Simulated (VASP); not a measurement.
# LiMn8O8 (a cell with a defect) in VASP: notebook, part 2 of 2

VASP 6.6.1. Earlier steps stand in the parts before.

### Step 3. Single point, r2SCAN+D3(BJ), collinear spin, ferromagnetic start

The input, POSCAR:

```
LiMn8O8
1.0
    0.0000000000      4.4169000000      4.4169000000
    4.4169000000      0.0000000000      4.4169000000
    4.4169000000      4.4169000000      0.0000000000
Mn O Li
8 8 1
Direct
   -0.0185537368      0.0552310444     -0.0658719917
   -0.0047091852      0.0751432000      0.4798840816
    0.0227421948      0.5251760284     -0.0591251783
    0.0039960153      0.4792161924      0.5060902443
    0.4876044284     -0.0081278725      0.0176820847
    0.4818424687      0.0131879825      0.5169575947
    0.5051959519      0.5032262447     -0.0061808055
    0.5021847902      0.5203876022      0.4840725396
    0.2532771854      0.2492472096      0.2362969503
    0.2547940864      0.2647784645      0.7474925853
    0.2565260703      0.7333763499      0.2861848808
    0.2007856189      0.7955466504      0.7283275601
    0.7682424325      0.2507754307      0.2539903552
    0.6757001517      0.3062781589      0.7590844257
    0.7420249496      0.8277864566      0.2244673866
    0.7703706219      0.7522583713      0.7520319681
    0.9069143517      0.8676786887      0.4160723584
```

The input, INCAR.step1:

```
SYSTEM = LiMn8O8
PREC = Accurate
ENCUT = 520
ISMEAR = -1
SIGMA = 0.05
LREAL = Auto
LASPH = .True.
NELM = 150
ISPIN = 2
MAGMOM = 4.04 4.04 4.2 4.04 4.2 4.04 4.2 4.2 0.28 0.28 0.23 0.28 0.23 0.28 0.23 0.23 0
LMAXMIX = 4
NBANDS = 96
GGA = PE
ALGO = Normal
EDIFF = 1E-4
LWAVE = .True.
LCHARG = .False.
```

The input, INCAR.step2:

```
SYSTEM = LiMn8O8
PREC = Accurate
ENCUT = 520
EDIFF = 1E-7
ISMEAR = -1
SIGMA = 0.05
LREAL = Auto
LASPH = .True.
NELM = 150
ALGO = Normal
ISIF = 2
LWAVE = .False.
LCHARG = .True.
ISPIN = 2
MAGMOM = 4.04 4.04 4.2 4.04 4.2 4.04 4.2 4.2 0.28 0.28 0.23 0.28 0.23 0.28 0.23 0.23 0
LORBIT = 11
LMAXMIX = 4
METAGGA = R2SCAN
LMIXTAU = .True.
IVDW = 12
VDW_S6 = 1.0
VDW_S8 = 0.78981345
VDW_A1 = 0.49484001
VDW_A2 = 5.73083694
LELF = .True.
LVHAR = .True.
NBANDS = 96
ISTART = 1
```

The input, KPOINTS:

```
regular mesh
0
Gamma
  2 2 2
  0 0 0
```

Potentials or basis: VASP PAW PBE potentials, release 64 (Mn_pv, O, Li_sv).

Run with:

```
> cat potpaw_PBE.64/Mn_pv/POTCAR potpaw_PBE.64/O/POTCAR potpaw_PBE.64/Li_sv/POTCAR > POTCAR
> cp INCAR.step1 INCAR
> mpirun -np 1 vasp_std > vasp.out
> cp INCAR.step2 INCAR
> mpirun -np 1 vasp_std > vasp.out
```

OUTCAR:

```text
SYSTEM = LiMn8O8
   PREC = Accurate
   ENCUT = 520
   EDIFF = 1E-7
   ISMEAR = -1
   LREAL = Auto
   LASPH = .True.
   NELM = 150
   ISIF = 2
   ISPIN = 2
   LORBIT = 11
   METAGGA = R2SCAN
   IVDW = 12
   ISTART = 1
 IVDW          = 12

 ion  position               nearest neighbor table
   1  0.981  0.055  0.934-  12 2.06  15 2.09  14 2.16  10 2.17  13 2.33  17 2.50   4 2.66   2 2.74
                             6 2.89   7 2.90   5 3.06   3 3.09   3 3.17
   2  0.995  0.075  0.480-  17 1.90   9 1.93  13 2.03  12 2.04  14 2.29  11 2.41  16 2.44   4 2.64
                             1 2.74   8 2.94   6 2.98   5 3.01   3 3.12
   3  0.023  0.525  0.941-  16 1.96  12 2.00  10 2.02   9 2.33  13 2.36   8 2.93   4 2.93   1 3.09
                             2 3.12   7 3.12   5 3.14   7 3.15   5 3.15   1 3.17
   4  0.004  0.479  0.506-  17 2.02  10 2.18   9 2.21  11 2.25  14 2.27  16 2.30  15 2.45   2 2.64
                             1 2.66   3 2.93   6 2.95   8 3.08   7 3.08   7 3.17
   5  0.488  0.992  0.018-  15 2.08   9 2.11  11 2.17  10 2.23  16 2.24  14 2.25   8 2.93   2 3.01
                             1 3.06   7 3.07   6 3.08   3 3.14   3 3.15   6 3.17
   6  0.482  0.013  0.517-  10 2.13  15 2.14  17 2.18  12 2.22   9 2.26  16 2.32  13 2.32   1 2.89
                             4 2.95   2 2.98   5 3.08   7 3.09   8 3.12   8 3.13   7 3.17   5 3.17
   7  0.505  0.503  0.994-  14 1.93   9 2.24  16 2.27  13 2.31  11 2.32  12 2.52   1 2.90   5 3.07
[... 1726 lines left out ...]
      direct lattice vectors                 reciprocal lattice vectors
     0.000000000  4.416900000  4.416900000    -0.113201567  0.113201567  0.113201567
     4.416900000  0.000000000  4.416900000     0.113201567 -0.113201567  0.113201567
     4.416900000  4.416900000  0.000000000     0.113201567  0.113201567 -0.113201567

 POSITION                                       TOTAL-FORCE (eV/Angst)
 -----------------------------------------------------------------------------------
      4.36990      8.46090      4.57890         0.183189      0.790512     -0.276641
      2.45150      6.51570      4.72800         2.368923      1.634670      1.328808
      6.47540      4.25620      2.42010         1.302926      1.867022     -0.993783
      4.35200      2.25300      2.13430        -1.932456     -0.039899     -1.009584
      4.45910      2.23180      6.53470        -0.048968     -0.435377      0.310009
      2.34160      4.41160      2.18650         0.337182     -1.308191     -0.555781
[... 9 lines left out ...]
      6.64430      6.72430      6.72530         0.622008     -1.760843     -0.252278
      5.67020      5.84350      7.83820        -1.707653     -2.044927      0.361399
 -----------------------------------------------------------------------------------
    total drift:                                0.073888      0.010256     -0.087374

  FREE ENERGIE OF THE ION-ELECTRON SYSTEM (eV)
  ---------------------------------------------------
  free  energy   TOTEN  =      -194.5827183094 eV

  energy  without entropy=     -194.5593636312  energy(sigma->0) =     -194.57104097

 total charge

# of ion       s       p       d       tot
------------------------------------------
    1        0.236   6.205   5.059  11.500
    2        0.273   6.238   5.160  11.671
    3        0.239   6.220   5.030  11.489
    4        0.217   6.175   5.136  11.528
    5        0.216   6.189   5.006  11.411
    6        0.221   6.180   5.032  11.432
[... 9 lines left out ...]
   16        1.564   3.510   0.000   5.074
   17        2.067   0.106   0.000   2.173
--------------------------------------------------
tot         16.443  77.626  40.430 134.499

 magnetization (x)

# of ion       s       p       d       tot
------------------------------------------
    1        0.033   0.029   4.234   4.295
    2        0.028   0.021   3.267   3.316
    3        0.030   0.035   4.343   4.408
    4        0.024   0.020   4.187   4.230
    5        0.028   0.026   4.423   4.477
    6        0.036   0.025   4.345   4.406
[... 9 lines left out ...]
   16        0.030   0.170   0.000   0.200
   17        0.006   0.021   0.000   0.027
--------------------------------------------------
tot          0.505   1.593  33.390  35.488
```

OUTCAR.step1:

```text
SYSTEM = LiMn8O8
   PREC = Accurate
   ENCUT = 520
   ISMEAR = -1
   LREAL = Auto
   LASPH = .True.
   NELM = 150
[... 1752 lines left out ...]
      2.34160      4.41160      2.18650         0.428176     -1.099706     -0.554360
[... 9 lines left out ...]
      6.64430      6.72430      6.72530         0.609761     -1.234446     -0.658414
      5.67020      5.84350      7.83820        -1.659815     -1.995686      0.214741
 -----------------------------------------------------------------------------------
    total drift:                                0.021104      0.002482     -0.001721

  FREE ENERGIE OF THE ION-ELECTRON SYSTEM (eV)
  ---------------------------------------------------
  free  energy   TOTEN  =      -129.2288738625 eV

  energy  without entropy=     -129.1522480903  energy(sigma->0) =     -129.19056098
```

OSZICAR.step1:

```text
N       E                     dE             d eps       ncg     rms          rms(c)
DAV:   1     0.235023405058E+04    0.23502E+04   -0.83059E+04  3072   0.207E+03
DAV:   2     0.223089450126E+03   -0.21271E+04   -0.20064E+04  3096   0.622E+02
DAV:   3    -0.118828735108E+03   -0.34192E+03   -0.32012E+03  3752   0.228E+02
[... 15 lines left out ...]
DAV:  19    -0.129227699171E+03   -0.11592E-02   -0.24588E-02  4376   0.777E-01    0.800E-01
DAV:  20    -0.129228164206E+03   -0.46503E-03   -0.16594E-02  4400   0.466E-01    0.538E-01
DAV:  21    -0.129228510202E+03   -0.34600E-03   -0.13310E-02  4440   0.515E-01    0.424E-01
DAV:  22    -0.129228732488E+03   -0.22229E-03   -0.71476E-03  4136   0.368E-01    0.231E-01
DAV:  23    -0.129228811273E+03   -0.78785E-04   -0.15522E-03  3440   0.215E-01    0.129E-01
DAV:  24    -0.129228873862E+03   -0.62589E-04   -0.81693E-04  2200   0.910E-02
   1 F= -.12922887E+03 E0= -.12919056E+03  d E =-.766258E-01  mag=    34.7162
```

Run time: 1.9 h. Hardware: 1 thread of AMD EPYC 7R13, shared host; peak memory 0.56 GiB.

Results:

```
Free energy                                           : -194.5827 eV
Largest force                                         : 3.170 eV/Å
Net moment                                            : 37.00 μB per cell
Site moments                                          : Mn +4.29, +3.32, +4.41, +4.23, +4.48, +4.34, +4.38 (equal values listed once); O +0.17, +0.24, +0.19, +0.18, +0.23, +0.22, +0.20 (equal values listed once); Li +0.03 μB
Valence electrons inside the program's atomic spheres : Mn 11.50, 11.67, 11.49, 11.53, 11.41, 11.43, 11.40, 11.46; O 5.05, 5.07, 5.06, 5.03, 5.08 (equal values listed once); Li 2.17
Dispersion energy per atom                            : -0.102 eV
```

Forces in eV/Å, atoms in the order of the input:
```
Mn   0.183  0.791 -0.277
Mn   2.369  1.635  1.329
Mn   1.303  1.867 -0.994
Mn  -1.932 -0.040 -1.010
Mn  -0.049 -0.435  0.310
Mn   0.337 -1.308 -0.556
Mn   1.692 -0.198 -0.526
Mn   0.052  0.429  0.227
O    0.543 -0.504  0.542
O   -0.936  0.115 -0.530
O   -0.794 -1.244  0.235
O   -0.278  0.318  1.217
O   -0.138  0.534  0.135
O   -1.139  0.397  0.465
O   -0.126  1.450 -0.676
O    0.622 -1.761 -0.252
Li  -1.708 -2.045  0.361
```

Caveat: the k points lie up to 0.62 Å⁻¹ apart; the highest band isn't always empty, so the run may have too few bands; atoms lie so close that the PAW spheres overlap strongly, which falsifies energies and pressures; the PAW data sets were made with another functional, which shifts forces and pressure a little; only a ferromagnetic start was run, and an antiferromagnetic order may lie lower in energy.

A second look at the settings:

The output of the VASP run above holds a warning:

```
Your highest band is occupied at some k-points! Unless you are
performing a calculation for an insulator or semiconductor, without
unoccupied bands, you have included TOO FEW BANDS!! Please increase
the parameter NBANDS in file INCAR to ensure that the highest band
is unoccupied at all k-points. It is always recommended to include
a few unoccupied bands to accelerate the convergence of
molecular-dynamics runs (even for insulators or semiconductors),
since the presence of unoccupied bands improves wavefunction
prediction and helps to suppress 'band-crossings'.
```

With 96 bands the highest one wasn't always empty. A run without an empty band can't tell whether further states should be occupied, and if they should, its results are off.

The run was repeated with this line in the INCAR, and nothing else changed:

```
NBANDS = 135
```

The warning no longer appears.

|  | first run | second run |
| --- | --- | --- |
| energy per atom, σ → 0 (eV) | -11.4454 | -11.4862 |
| pressure (GPa) | 13.87 | 17.42 |
| size of the cell's net moment (μB) | 37.00 | 38.55 |
| largest force on an atom, counting any that are held fixed (eV/Å) | 3.170 | 2.710 |

With the change the net moment rises by 1.55 μB and the energy per atom falls by 0.0408 eV. As far as this setting goes, the second run's values are the better ones. The other settings and the input cell are as before, and weren't tested.

Both runs used VASP 6.6.1, the later one in a build with local bug fixes that don't change this comparison. The second took 36 min on one core of an Intel Xeon 6975P-C, on a shared host.
